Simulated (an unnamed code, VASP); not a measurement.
# Ru (Ru(0001) film of 4 layers): VASP beside the unnamed code, part 2 of 3

Aim: how closely do two programs agree when they are given the same cell, functional and k mesh? The cell is taken from a series of runs on this material, whose earlier steps may have relaxed, scaled, displaced or heated it; both programs get it as it stands.

VASP 6.6.1 and the unnamed code.

So far: Starting point; the unnamed code: zone-centre phonons, PBEsol.

### 3. VASP: zone-centre phonons, PBEsol

Level of this step: PBEsol; plane waves and PAW (Ru_pv) (VASP).

The same cell, functional, mesh and smearing now go to VASP, with its own data sets.

Lines of VASP's logs that name or quote its potential files are left out.

INCAR reads:

```
SYSTEM = Ru
PREC = Accurate
ENCUT = 500
EDIFF = 1E-08
NELM = 120
ISMEAR = 1
SIGMA = 0.2
LREAL = .FALSE.
ALGO = Normal
GGA = PS
NBANDS = 34
LASPH = .TRUE.
LORBIT = 11
LWAVE = .FALSE.
LCHARG = .FALSE.
ISIF = 2
LDIPOL = .TRUE.
IDIPOL = 3
DIPOL = 0.5 0.5 0.238
LVHAR = .TRUE.
IBRION = 8
GGA_COMPAT = .FALSE.
NELMDL = -8
KPAR = 2
```

POSCAR reads:

```
Ru
1.0
    2.6543364707      0.0000000000      0.0000000000
   -1.3271682353      2.2987228138      0.0000000000
    0.0000000000      0.0000000000     36.8936184257
Ru
4
Direct
    0.3333333333      0.6666666667      0.1524568267
    0.6666666667      0.3333333333      0.2087845117
    0.3333333333      0.6666666667      0.2668210469
    0.6666666667      0.3333333333      0.3231487319
```

KPOINTS reads:

```
Automatic mesh
0
Gamma
8 8 1
0 0 0
```

The projector-augmented-wave data sets are Ru_pv (PBE family, release 64).

On the command line:

```console
mpirun -np 2 vasp_std
```

The program printed:

```text
[banner, memory and clock lines left out]
running    2 mpi-ranks, on    1 nodes
 distrk:  each k-point on    1 cores,    2 groups
 distr:  one band on    1 cores,    1 groups

 POSCAR found type information on POSCAR Ru
 POSCAR found :  1 types and       4 ions
|                                                                             |
|               ----> ADVICE to this user running VASP <----                  |
|                                                                             |
|     You enforced a specific xc type in the INCAR file but a different       |
|     [... a line on the potential file left out ...]
|     I HOPE YOU KNOW WHAT YOU ARE DOING!                                     |
|                                                                             |

 LDA part: xc-table for (Slater+PW92), standard interpolation
 POSCAR, INCAR and KPOINTS ok, starting setup
 FFT: planning ... GRIDC
 FFT: planning ... GRID_SOFT
 FFT: planning ... GRID
 WAVECAR not read
 entering main loop
       N       E                     dE             d eps       ncg     rms          rms(c)
DAV:   1     0.459613175055E+03    0.45961E+03   -0.34296E+04   960   0.140E+03
DAV:   2    -0.266685084862E+02   -0.48628E+03   -0.47664E+03   786   0.400E+02
DAV:   3    -0.410093193122E+02   -0.14341E+02   -0.13728E+02   818   0.661E+01
DAV:   4    -0.414475342024E+02   -0.43821E+00   -0.43168E+00   944   0.962E+00
DAV:   5    -0.414594228324E+02   -0.11889E-01   -0.11865E-01   908   0.143E+00
DAV:   6    -0.414597979706E+02   -0.37514E-03   -0.37499E-03   968   0.232E-01
DAV:   7    -0.414598171271E+02   -0.19157E-04   -0.19144E-04   906   0.376E-02
DAV:   8    -0.414598175745E+02   -0.44739E-06   -0.44778E-06   944   0.627E-03    0.276E+01
DAV:   9    -0.389466042515E+02    0.25132E+01   -0.10933E+01   786   0.242E+01    0.925E+00
DAV:  10    -0.477533290726E+02   -0.88067E+01   -0.56929E+01   856   0.604E+01    0.281E+01
DAV:  11    -0.383833295870E+02    0.93700E+01   -0.29972E+01   842   0.255E+01    0.319E+00
DAV:  12    -0.383471060971E+02    0.36223E-01   -0.15094E+00   826   0.652E+00    0.116E+00
DAV:  13    -0.383334897292E+02    0.13616E-01   -0.10784E-01   828   0.276E+00    0.746E-01
DAV:  14    -0.383304278044E+02    0.30619E-02   -0.77619E-03   828   0.740E-01    0.437E-01
[...]
DAV:  26    -0.383308121856E+02   -0.19997E-05   -0.69395E-08   458   0.984E-04    0.236E-04
DAV:  27    -0.383308126165E+02   -0.43088E-06   -0.54827E-09   426   0.221E-04    0.858E-05
DAV:  28    -0.383308132153E+02   -0.59888E-06   -0.16601E-08   428   0.183E-04    0.943E-05
DAV:  29    -0.383308133337E+02   -0.11841E-06   -0.44381E-10   392   0.904E-05    0.444E-05
DAV:  30    -0.383308134310E+02   -0.97260E-07    0.81392E-10   376   0.674E-05    0.266E-05
DAV:  31    -0.383308134645E+02   -0.33458E-07    0.10767E-09   368   0.396E-05    0.852E-06
DAV:  32    -0.383308134774E+02   -0.12892E-07    0.11488E-09   364   0.288E-05    0.467E-06
DAV:  33    -0.383308134800E+02   -0.26866E-08    0.12222E-09   360   0.180E-05
   1 F= -.38330813E+02 E0= -.38323172E+02  d E =-.229240E-01
 Linear response reoptimize wavefunctions to high precision
DAV:   1    -0.383308134823E+02   -0.22083E-08    0.12090E-09   364   0.115E-05
DAV:   2    -0.383308134823E+02   -0.58208E-10    0.12115E-09   360   0.668E-06
DAV:   3    -0.383308134824E+02   -0.72760E-10    0.12162E-09   364   0.477E-06
 Linear response DOF=           4
 Linear response progress:
  Degree of freedom:   1/  4
       N       E                     dE             d eps       ncg     rms          rms(c)
RMM:   1    -0.505777525538E+00   -0.50578E+00    0.30843E+00  2328   0.468E+01
RMM:   2    -0.606774949819E+00   -0.10100E+00   -0.14169E-01  3450   0.237E+00    0.145E-01
RMM:   3    -0.605830645412E+00    0.94430E-03   -0.31058E-03  3482   0.298E-01    0.676E-02
[...]
RMM:  16    -0.604085624792E+00    0.50079E-07   -0.28438E-06  4619   0.252E-04    0.128E-05
RMM:  17    -0.604085581685E+00    0.43107E-07   -0.21510E-06  4773   0.197E-04    0.154E-05
RMM:  18    -0.604085598065E+00   -0.16380E-07   -0.14139E-06  4443   0.161E-04    0.114E-05
RMM:  19    -0.604085579137E+00    0.18928E-07   -0.10267E-06  4320   0.135E-04    0.251E-05
RMM:  20    -0.604085639865E+00   -0.60728E-07   -0.71233E-07  4278   0.116E-04    0.168E-05
RMM:  21    -0.604085628904E+00    0.10961E-07   -0.49592E-07  4879   0.100E-04    0.198E-05
RMM:  22    -0.604085634938E+00   -0.60339E-08   -0.34680E-07  4523   0.901E-05    0.189E-05
RMM:  23    -0.604085633056E+00    0.18817E-08   -0.24441E-07  3759   0.815E-05    0.235E-05
RMM:  24    -0.604085641191E+00   -0.81342E-08   -0.15976E-07  4690   0.771E-05    0.190E-05
RMM:  25    -0.604085640506E+00    0.68406E-09   -0.11395E-07  3529   0.709E-05    0.205E-05
 first order change of Fermi-energy   0.13341E-03
 force on displaced ion       1 direction 1 :  -4.078   0.002   0.000
 Linear response progress:
  Degree of freedom:   2/  4
       N       E                     dE             d eps       ncg     rms          rms(c)
RMM:   1    -0.144475842789E+01   -0.14448E+01    0.15597E+01   823   0.481E+01
RMM:   2    -0.163810035597E+01   -0.19334E+00    0.94710E-01  1053   0.554E+00    0.789E+00
RMM:   3    -0.243520374744E+03   -0.24188E+03   -0.88136E+01  1618   0.244E+01    0.133E+02
[...]
RMM:   6    -0.848015154836E+00    0.16248E-01   -0.78833E-02  1089   0.134E+00    0.577E-01
RMM:   7    -0.847959991428E+00    0.55163E-04   -0.18716E-02  1131   0.601E-01    0.463E-01
RMM:   8    -0.846428571800E+00    0.15314E-02   -0.42874E-03  1150   0.302E-01    0.314E-01
RMM:   9    -0.845561390039E+00    0.86718E-03   -0.12157E-03  1259   0.120E-01    0.188E-01
RMM:  10    -0.845100586449E+00    0.46080E-03   -0.60230E-04  1100   0.102E-01    0.512E-02
RMM:  11    -0.845354169320E+00   -0.25358E-03   -0.17612E-04  1239   0.444E-02    0.248E-02
RMM:  12    -0.845510213820E+00   -0.15604E-03   -0.67287E-05  1183   0.220E-02    0.107E-02
RMM:  13    -0.845653335706E+00   -0.14312E-03   -0.17577E-05  1136   0.126E-02    0.159E-02
RMM:  14    -0.845769219889E+00   -0.11588E-03   -0.18490E-05  1153   0.836E-03    0.471E-03
[...]
RMM:  24    -0.845930770679E+00    0.12515E-05   -0.90231E-08  1204   0.184E-04    0.105E-04
RMM:  25    -0.845929386654E+00    0.13840E-05   -0.11150E-07  1150   0.154E-04    0.310E-05
RMM:  26    -0.845929018975E+00    0.36768E-06   -0.12588E-07  1240   0.114E-04    0.336E-05
RMM:  27    -0.845928800144E+00    0.21883E-06   -0.93852E-08  1252   0.937E-05    0.278E-05
RMM:  28    -0.845928815175E+00   -0.15031E-07   -0.12877E-07  1366   0.778E-05    0.402E-05
RMM:  29    -0.845928752948E+00    0.62227E-07   -0.11176E-07  1233   0.775E-05    0.373E-05
RMM:  30    -0.845928742554E+00    0.10394E-07   -0.10067E-07  1273   0.686E-05    0.390E-05
RMM:  31    -0.845928741557E+00    0.99673E-09   -0.10437E-07  1299   0.631E-05    0.401E-05
 first order change of Fermi-energy   0.88340E+00
 force on displaced ion       1 direction 3 :   0.000  -0.000 -13.507
 Linear response progress:
  Degree of freedom:   3/  4
       N       E                     dE             d eps       ncg     rms          rms(c)
RMM:   1    -0.509858379069E+00   -0.50986E+00    0.29153E+00  2326   0.466E+01
RMM:   2    -0.611027625795E+00   -0.10117E+00   -0.13816E-01  3457   0.237E+00    0.150E-01
RMM:   3    -0.609978240098E+00    0.10494E-02   -0.28269E-03  3484   0.300E-01    0.710E-02
RMM:   4    -0.608623467999E+00    0.13548E-02   -0.90395E-04  3921   0.176E-01    0.572E-02
RMM:   5    -0.608653269451E+00   -0.29801E-04   -0.17451E-04  4194   0.541E-02    0.706E-02
RMM:   6    -0.608507188025E+00    0.14608E-03   -0.66653E-05  3877   0.256E-02    0.164E-02
RMM:   7    -0.608387587165E+00    0.11960E-03   -0.92382E-05  3780   0.267E-02    0.348E-02
RMM:   8    -0.608326951728E+00    0.60635E-04   -0.55603E-05  3738   0.218E-02    0.608E-03
RMM:   9    -0.608322510464E+00    0.44413E-05   -0.34658E-05  3851   0.932E-03    0.477E-03
RMM:  10    -0.608321109733E+00    0.14007E-05   -0.22375E-05  3885   0.575E-03    0.212E-03
RMM:  11    -0.608327522416E+00   -0.64127E-05   -0.14284E-05  5132   0.267E-03    0.904E-04
RMM:  12    -0.608332154273E+00   -0.46319E-05   -0.10812E-05  4237   0.129E-03    0.198E-04
RMM:  13    -0.608332776625E+00   -0.62235E-06   -0.53995E-06  4733   0.841E-04    0.151E-04
RMM:  14    -0.608333206814E+00   -0.43019E-06   -0.48902E-06  4666   0.573E-04    0.101E-04
RMM:  15    -0.608333282645E+00   -0.75831E-07   -0.19484E-06  5076   0.411E-04    0.908E-05
RMM:  16    -0.608333326962E+00   -0.44317E-07   -0.18438E-06  4626   0.312E-04    0.107E-04
RMM:  17    -0.608333059078E+00    0.26788E-06   -0.81121E-07  4238   0.260E-04    0.144E-04
RMM:  18    -0.608333234653E+00   -0.17557E-06   -0.87577E-07  4350   0.217E-04    0.792E-05
RMM:  19    -0.608333457846E+00   -0.22319E-06   -0.31751E-07  4778   0.192E-04    0.481E-05
RMM:  20    -0.608333543018E+00   -0.85172E-07    0.35781E-07  5280   0.144E-04    0.554E-05
RMM:  21    -0.608333588929E+00   -0.45911E-07   -0.31700E-08  4842   0.121E-04    0.625E-05
RMM:  22    -0.608333672639E+00   -0.83709E-07   -0.21603E-07  4469   0.110E-04    0.766E-05
RMM:  23    -0.608333657123E+00    0.15516E-07   -0.87531E-08  4657   0.953E-05    0.699E-05
RMM:  24    -0.608333665111E+00   -0.79883E-08   -0.16573E-07  4222   0.853E-05    0.674E-05
 first order change of Fermi-energy   0.67543E-04
 force on displaced ion       2 direction 1 :  -8.094   0.003  -0.002
 Linear response progress:
  Degree of freedom:   4/  4
       N       E                     dE             d eps       ncg     rms          rms(c)
RMM:   1    -0.128790318997E+01   -0.12879E+01    0.15260E+01   901   0.483E+01
RMM:   2    -0.152299936995E+01   -0.23510E+00    0.23284E+00  1070   0.586E+00    0.788E+00
RMM:   3    -0.247396245842E+03   -0.24587E+03   -0.78870E+01  1603   0.249E+01    0.135E+02
RMM:   4    -0.253544127066E+01    0.24486E+03   -0.80174E+01  1612   0.231E+01    0.248E+00
RMM:   5    -0.890258563718E+00    0.16452E+01   -0.54183E-01  1098   0.337E+00    0.159E+00
RMM:   6    -0.856610289012E+00    0.33648E-01   -0.13803E-01  1254   0.162E+00    0.607E-01
RMM:   7    -0.858749729128E+00   -0.21394E-02   -0.29622E-02  1269   0.700E-01    0.601E-01
RMM:   8    -0.857874368247E+00    0.87536E-03   -0.97785E-03  1194   0.360E-01    0.485E-01
RMM:   9    -0.856066125367E+00    0.18082E-02   -0.24391E-03  1268   0.177E-01    0.314E-01
RMM:  10    -0.854852161661E+00    0.12140E-02   -0.11957E-03  1177   0.126E-01    0.118E-01
RMM:  11    -0.854911875923E+00   -0.59714E-04   -0.49318E-04  1249   0.688E-02    0.320E-02
RMM:  12    -0.855103054089E+00   -0.19118E-03   -0.16044E-04  1267   0.343E-02    0.309E-02
RMM:  13    -0.855188808158E+00   -0.85754E-04   -0.84993E-05  1170   0.190E-02    0.203E-02
RMM:  14    -0.855247144134E+00   -0.58336E-04   -0.29483E-05  1322   0.113E-02    0.368E-03
[...]
RMM:  25    -0.855403660381E+00    0.68092E-06    0.54562E-07  1225   0.191E-04    0.552E-05
RMM:  26    -0.855403120837E+00    0.53954E-06    0.27527E-07  1214   0.158E-04    0.325E-05
RMM:  27    -0.855402918242E+00    0.20260E-06    0.37484E-07  1292   0.127E-04    0.179E-05
RMM:  28    -0.855402885543E+00    0.32698E-07    0.19922E-07  1335   0.106E-04    0.176E-05
RMM:  29    -0.855402877671E+00    0.78728E-08    0.25169E-07  1254   0.939E-05    0.245E-05
RMM:  30    -0.855402718697E+00    0.15897E-06    0.37804E-08  1292   0.907E-05    0.731E-06
RMM:  31    -0.855402640939E+00    0.77759E-07    0.13312E-07  1325   0.809E-05    0.477E-06
RMM:  32    -0.855402632438E+00    0.85003E-08    0.47340E-08  1396   0.721E-05    0.453E-06
 first order change of Fermi-energy  -0.73024E+00
 force on displaced ion       2 direction 3 :  -0.000  -0.000 -14.166
 Linear response finished
```

### Correction: the dipole correction in a response run

The input of VASP's phonon run in step 3 combines linear response (IBRION = 8) with the dipole correction (LDIPOL). VASP doesn't warn of that, but in this version the combination can spoil the modes that move atoms along the normal. The modes show it: a free slab can be moved in any direction at no cost, so three of them must be zero, yet only two lie within 10 cm⁻¹ of zero.

The rerun leaves the dipole correction out. Changes to INCAR:

```diff
-LDIPOL = .TRUE.
-IDIPOL = 3
-DIPOL = 0.5 0.5 0.238
-LVHAR = .TRUE.
-KPAR = 2
+KPAR = 4
```

KPAR shares the k points among the ranks. Before and after:

| run | LDIPOL |
| --- | --- |
| first run | on |
| rerun | off |
| finite displacements | on |

The modes in cm⁻¹, with imaginary ones negative and each column sorted, so that a row need not be the same vibration throughout:

| no. | first run | rerun | finite displacements |
| --- | --- | --- | --- |
| 1 | -59.0 | -0.1 | 0.0 |
| 2 | -0.1 | -0.1 | 0.0 |
| 3 | -0.1 | 0.0 | 0.0 |
| 4 | 74.8 | 74.8 | 74.6 |
| 5 | 74.8 | 74.8 | 74.6 |
| 6 | 137.5 | 138.6 | 138.7 |
| 7 | 152.4 | 152.4 | 152.2 |
| 8 | 152.4 | 152.4 | 152.2 |
| 9 | 191.5 | 191.5 | 191.5 |
| 10 | 191.5 | 191.5 | 191.5 |
| 11 | 246.5 | 239.3 | 239.4 |
| 12 | 269.7 | 269.6 | 269.8 |

Finite displacements (IBRION = 6) are an independent check, and do work with the dipole correction. Row by row, the rerun and that check differ by at most 0.3 cm⁻¹. Differences are taken before rounding. The first run was on 2 MPI ranks of Intel Xeon Platinum 8488C (Sapphire Rapids), shared host. The new runs used another build of VASP 6.6.1, on 4 MPI ranks of AMD EPYC (Zen 3) in a virtual machine, shared host.

Row by row, the first run and the rerun differ most at no. 1 (-59.0 against -0.1 cm⁻¹) and no. 11 (246.5 against 239.3 cm⁻¹). The new values replace the first ones. The other numbers above are still those of the first settings.

(Continued in part 3 of 3.)

[Lines on the potential files, build, host, timing and source positions are cut from VASP's logs without a mark.]

[Logs are printed without paths, hosts, clocks, repeated set-up lines and the standing remarks that a program may print on its own settings, such as how far it seeks lower states.]

[Hosts, paths, dates, database ids (printed as entryN), source tags and the programs' standing remarks are cut or masked in the printed files.]

[VASP runs that did not converge can be left out without a line of their own.]
